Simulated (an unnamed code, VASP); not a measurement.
# Te2Mo in two plane-wave programs, part 3 of 3

Wanted: the spread between two codes on one cell, functional and k mesh. The cell is taken from a series of runs on this material, whose earlier steps may have relaxed, scaled, displaced or heated it; both programs get it as it stands.

VASP 6.6.1 and the unnamed code.

So far: unnamed code: zone-centre phonons, PBEsol, pair 1; Comparison; Other set-ups; VASP: zone-centre phonons, PBEsol, pair 2; the unnamed code: zone-centre phonons, PBEsol, pair 2; Differences.

**9. The unnamed code: zone-centre phonons, PBEsol, pair 3**

Level of this step: the unnamed code beside VASP: Kohn-Sham DFT, plane waves, PBEsol (unnamed code).

Second derivatives magnify differences that forces hide, and they need a tight electronic threshold.

The cell is taken from a series of runs on this material, whose earlier steps may have relaxed, scaled, displaced or heated it; both programs get it as it stands.

Contents of input.yaml:

```yaml
crystal:
  lattice:
    - [3.5258858482, 0.0, 0.0]
    - [-1.7629429241, 3.0232739756, 0.0]
    - [0.0, 0.0, 31.0]
  atoms:
    - { symbol: Mo, position: [0.3327911264, 0.6655822529, 0.3225806452] }
    - { symbol: Te, position: [0.6669377701, 0.3338755402, 0.3805370835] }
    - { symbol: Te, position: [0.6669377701, 0.3338755402, 0.2646242068] }
  periodic: [true, true, false]
kpoints:
  mp_grid: { grid: [9, 9, 1] }
hamiltonian:
  xc: pbesol
  pseudopotentials: { kind: paw, paw: { folder: soft_1 }, xc_functional: pbe }
scf:
  occupations: { method: fixed }
output:
  eigenvalues: true
phonons:
  method: dfpt
```

Launch:

```sh
$ dft run input.yaml --threads 4 --pin off --max-ram 16384MiB --backend cpu --events-out ev --progress --plain --runs-dir out
```

Numbers of over 12 decimals in the logs are rounded to 6 here.

The log of the run:

```text
[...]
Crystal: 3 atoms, lattice volume = 330.451 Å³
Basis set: ecut = 420 eV, 6417 PW (Γ), exchange–correlation on 48×48×432 points (8 copies of the dense FFT grid, shifted against one another)
Bands: 28, of which v1, the nominal top of the filled ones, is band 23 counted from 1 (22 counted from 0)
Symmetry: 4 space group operations
[...]
k-point 24: bands = [... 19 lower, -7.7947, -7.2366, -6.1464, -5.3191, -3.5583, -3.2057, -2.7901, -1.3122, ... 1 higher]
  ° read free of the cell's end (the report's vacuum.weakly_bound_levels)
[...]
ASR residual: 1.102e-4 → 0.000e0 eV/Å²; symmetrization residual: 6.361e-5 eV/Å²
[...]
ASR residual per site (eV/Å²): 1.10e-4 8.53e-5 4.30e-5
  Γ frequencies (cm⁻¹): 0.00 0.00 0.00 117.86 118.06 173.22 237.00 238.12 294.58
[...]
[key lines of the parts left out:]
SCF converged after 13 iterations
Free energy (F): -18701.482479 eV
Fermi energy:    -4.946535 eV
```

It took 69 s on 4 threads of Arm Neoverse V1, shared host; peak memory 1.2 GiB.

**10. VASP: zone-centre phonons, PBEsol, pair 3**

The same cell, functional and mesh now go to VASP, with its own data sets.

Contents of INCAR:

```
SYSTEM = Te2Mo
PREC = Accurate
ENCUT = 500
EDIFF = 1E-08
NELM = 120
ISMEAR = 0
SIGMA = 0.01
LREAL = .FALSE.
ALGO = Normal
GGA = PS
NBANDS = 19
LASPH = .TRUE.
LORBIT = 11
LWAVE = .FALSE.
LCHARG = .FALSE.
ISIF = 2
LDIPOL = .TRUE.
IDIPOL = 3
DIPOL = 0.5 0.5 0.323
LVHAR = .TRUE.
IBRION = 8
GGA_COMPAT = .FALSE.
EFERMI = MIDGAP
NELMDL = -8
KPAR = 2
```

Contents of POSCAR:

```
Te2Mo
1.0
    3.5258858482      0.0000000000      0.0000000000
   -1.7629429241      3.0232739756      0.0000000000
    0.0000000000      0.0000000000     31.0000000000
Mo Te
1 2
Direct
    0.3327911264      0.6655822529      0.3225806452
    0.6669377701      0.3338755402      0.3805370835
    0.6669377701      0.3338755402      0.2646242068
```

Contents of KPOINTS:

```
Automatic mesh
0
Gamma
9 9 1
0 0 0
```

The projector-augmented-wave data sets are Mo_sv and Te (PBE family, release 64).

Launch:

```sh
$ mpirun -np 2 vasp_std
```

The log of the run:

```text
[... set-up lines as in an earlier step ...]
 entering main loop
       N       E                     dE             d eps       ncg     rms          rms(c)
DAV:   1     0.132732849440E+03    0.13273E+03   -0.12002E+04  1350   0.967E+02
DAV:   2    -0.848173075181E+01   -0.14121E+03   -0.13808E+03  1306   0.192E+02
DAV:   3    -0.201281275206E+02   -0.11646E+02   -0.11491E+02  1336   0.479E+01
DAV:   4    -0.203767603315E+02   -0.24863E+00   -0.24787E+00  1372   0.725E+00
[...]
DAV:  29    -0.196113102885E+02   -0.20931E-07    0.29394E-09   679   0.411E-05    0.481E-05
DAV:  30    -0.196113103010E+02   -0.12481E-07    0.29839E-09   627   0.236E-05    0.104E-05
DAV:  31    -0.196113103029E+02   -0.18790E-08    0.30502E-09   616   0.993E-06
   1 F= -.19611310E+02 E0= -.19611310E+02  d E =0.000000E+00
 Linear response reoptimize wavefunctions to high precision
DAV:   1    -0.196113103039E+02   -0.10032E-08    0.30553E-09   595   0.108E-05
DAV:   2    -0.196113103038E+02    0.32742E-10    0.30512E-09   616   0.320E-06
[...]
RMM:  11    -0.369813896504E-01    0.23505E-07   -0.11573E-08  1712   0.290E-05    0.903E-06
RMM:  12    -0.369813788656E-01    0.10785E-07   -0.12155E-10  1709   0.171E-05    0.434E-06
RMM:  13    -0.369813798659E-01   -0.10003E-08   -0.28189E-09  1713   0.105E-05    0.160E-06
 first order change of Fermi-energy   0.43481E-02
 force on displaced ion       2 direction 2 :   0.000  -6.910  -0.100
 Linear response progress:
  Degree of freedom:   6/  6
       N       E                     dE             d eps       ncg     rms          rms(c)
RMM:   1    -0.117907523021E+00   -0.11791E+00   -0.20607E-02  2459   0.166E+00
RMM:   2    -0.857130029631E-01    0.32195E-01   -0.13524E-02  1636   0.553E-01    0.328E-01
RMM:   3    -0.808418516921E-01    0.48712E-02   -0.21128E-02  1614   0.437E-01    0.230E-01
RMM:   4    -0.791096548159E-01    0.17322E-02   -0.12351E-03  1474   0.161E-01    0.112E-01
[...]
RMM:  24    -0.794972901733E-01   -0.45496E-07    0.16520E-08  1381   0.139E-05    0.372E-07
RMM:  25    -0.794973141118E-01   -0.23939E-07    0.12123E-08  1229   0.133E-05    0.326E-07
RMM:  26    -0.794973234300E-01   -0.93182E-08   -0.62341E-09  1119   0.130E-05    0.271E-07
 first order change of Fermi-energy   0.12064E+01
 force on displaced ion       2 direction 3 :   0.000  -0.098  -7.040
 Linear response finished
```

Hardware: 2 MPI ranks of Intel Xeon 6975P-C (Granite Rapids), shared host.

Parts of OUTCAR (step 10):

```text
  Total       -0.5344716     -0.0850211      0.1015789      0.0000000      0.0000000      0.0000000
  in kB       -2.5913602     -0.4122207      0.4925003      0.0000000      0.0000000      0.0000000
  external PRESSURE =      -0.8370269 kB  Pullay stress =       0.0000000 kB

 POSITION                                       TOTAL-FORCE (eV/Angst)
 -----------------------------------------------------------------------------------
     -0.00000      2.01224     10.00000        -0.000000     -0.000405      0.000000
      1.76294      1.00940     11.79665         0.000000      0.000202      0.030640
      1.76294      1.00940      8.20335         0.000000      0.000202     -0.030640
 -----------------------------------------------------------------------------------
    total drift:                                0.000001     -0.000255      0.000020

[... 1 part as in an earlier step ...]

[... 1 further part left out ...]
```

**11. Side by side**

What differs besides the data sets and the points named for the pairs above, as far as they apply: the data sets hold 46 valence electrons in the unnamed code (on its PAW soft_1 files) and 26 in VASP. Total energies have different zeros and are not compared.

Both answers:

| quantity | unnamed code | VASP | difference |
| --- | --- | --- | --- |
| frequency 1 of the sorted lists (cm⁻¹) | 0.0 | -110.0 | +110.0 |

That frequency is where the two lists differ most. Here are all the zone-centre modes by rising frequency (cm⁻¹; imaginary ones negative). Three are rigid translations and should lie at zero:

| program | modes |
| --- | --- |
| unnamed code | 0.0, 0.0, 0.0, 117.9, 118.1, 173.2, 237.0, 238.1, 294.6 |
| VASP | -110.0, 0.0, 0.0, 117.9, 118.1, 173.9, 237.1, 238.2, 387.6 |

Not compared: the zone-centre modes one by one (VASP has an acoustic mode far from zero). Where the cell holds vacuum, a pressure given here is an average over it and none of the material.

**12. What came out**

* difference in frequency 1 of the sorted lists (zone-centre phonons, PBEsol, pair 1): 111 cm⁻¹
* difference in frequency 1 of the sorted lists (zone-centre phonons, PBEsol, pair 2): 111 cm⁻¹
* difference in frequency 1 of the sorted lists (zone-centre phonons, PBEsol, pair 3): 110 cm⁻¹

In words: The difference in frequency 1 of the sorted lists is 111 cm⁻¹ (zone-centre phonons, PBEsol, pair 1). The data sets hold unlike numbers of valence electrons (46 in the unnamed code and 26 in VASP), so part of the differences may come from the potentials. Zone-centre phonons, PBEsol, pair 1, VASP with the data sets Mo and Te_sv_GW and a cutoff of 600 eV: the difference in frequency 1 of the sorted lists goes from 111 to 348 cm⁻¹. What causes the difference of the zone-centre phonons, PBEsol, pair 2 pair stays open here. What causes the difference of the zone-centre phonons, PBEsol, pair 3 pair stays open here. How closely two codes agree says nothing of how well the functional describes the real material.

**Correction: the dipole correction in a response run**

Steps 2 and 6, named below, aren't in this part.

The input of VASP's phonon run in step 2 combines linear response (IBRION = 8) with the dipole correction (LDIPOL). VASP doesn't warn of that, but in this version the combination can spoil the modes that move atoms along the normal. The modes show it: a free slab can be moved in any direction at no cost, so three of them must be zero, yet only two lie within 10 cm⁻¹ of zero.

The rerun leaves the dipole correction out. Changes to INCAR:

```diff
-LDIPOL = .TRUE.
-IDIPOL = 3
-DIPOL = 0.5 0.5 0.323
-LVHAR = .TRUE.
-KPAR = 2
+KPAR = 4
```

KPAR shares the k points among the ranks. The runs side by side:

| run | LDIPOL |
| --- | --- |
| first run | on |
| rerun | off |
| finite displacements | on |

The modes in cm⁻¹, with imaginary ones negative and each column sorted, so that a row need not be the same vibration throughout:

| no. | first run | rerun | finite displacements |
| --- | --- | --- | --- |
| 1 | -111.3 | 0.0 | 0.0 |
| 2 | 0.0 | 0.0 | 0.0 |
| 3 | 0.0 | 0.0 | 0.0 |
| 4 | 118.3 | 118.3 | 118.3 |
| 5 | 118.5 | 118.5 | 118.5 |
| 6 | 174.0 | 174.0 | 174.0 |
| 7 | 238.2 | 238.2 | 238.2 |
| 8 | 239.3 | 239.3 | 239.3 |
| 9 | 390.1 | 296.7 | 296.8 |

Finite displacements (IBRION = 6) are an independent check, and do work with the dipole correction. Row by row, the rerun and that check differ by at most 0.2 cm⁻¹. Differences are taken before rounding. The first run was on 2 MPI ranks of Intel Xeon 6975P-C (Granite Rapids), shared host. The new runs used another build of VASP 6.6.1, on 4 MPI ranks of AMD EPYC (Zen 3) in a virtual machine, shared host.

The same test was made on these other runs of the study (modes are numbered from the lowest):

| run | quantity | first | rerun |
| --- | --- | --- | --- |
| PBEsol phonon run, Mo + Te_sv_GW, first cell vector 3.491 Å | mode 1 (cm⁻¹) | -347.7 | -0.8 |
|  | mode 9 (cm⁻¹) | 600.6 | 296.4 |
| PBEsol phonon run, Mo_sv + Te, first cell vector 3.491 Å (step 6) | mode 1 (cm⁻¹) | -110.6 | 0.0 |
|  | mode 9 (cm⁻¹) | 388.9 | 296.2 |
| PBEsol phonon run, Mo_sv + Te, first cell vector 3.526 Å (step 10) | mode 1 (cm⁻¹) | -110.0 | 0.0 |
|  | mode 9 (cm⁻¹) | 387.6 | 295.5 |

The run with the data sets Mo and Te_sv_GW had the dipole correction on too, so the difference in frequency given for it above doesn't measure what the data sets change. Row by row, its rerun and the unnamed code differ by at most 3.8 cm⁻¹.

Row by row, the first run and the rerun differ most at no. 1 (-111.3 against 0.0 cm⁻¹) and no. 9 (390.1 against 296.7 cm⁻¹). The new values replace the first ones. Whatever else rests on the first run is still printed as it gave it, and may be off too.

[Lines on the potential files, build, host, timing and source positions are cut from VASP's logs without a mark.]

[Logs are printed without paths, hosts, clocks, repeated set-up lines and the standing remarks that a program may print on its own settings, such as how far it seeks lower states.]

[Hosts, paths, dates, database ids (printed as entryN), source tags and the programs' standing remarks are cut or masked in the printed files.]

[VASP runs that did not converge can be left out without a line of their own.]
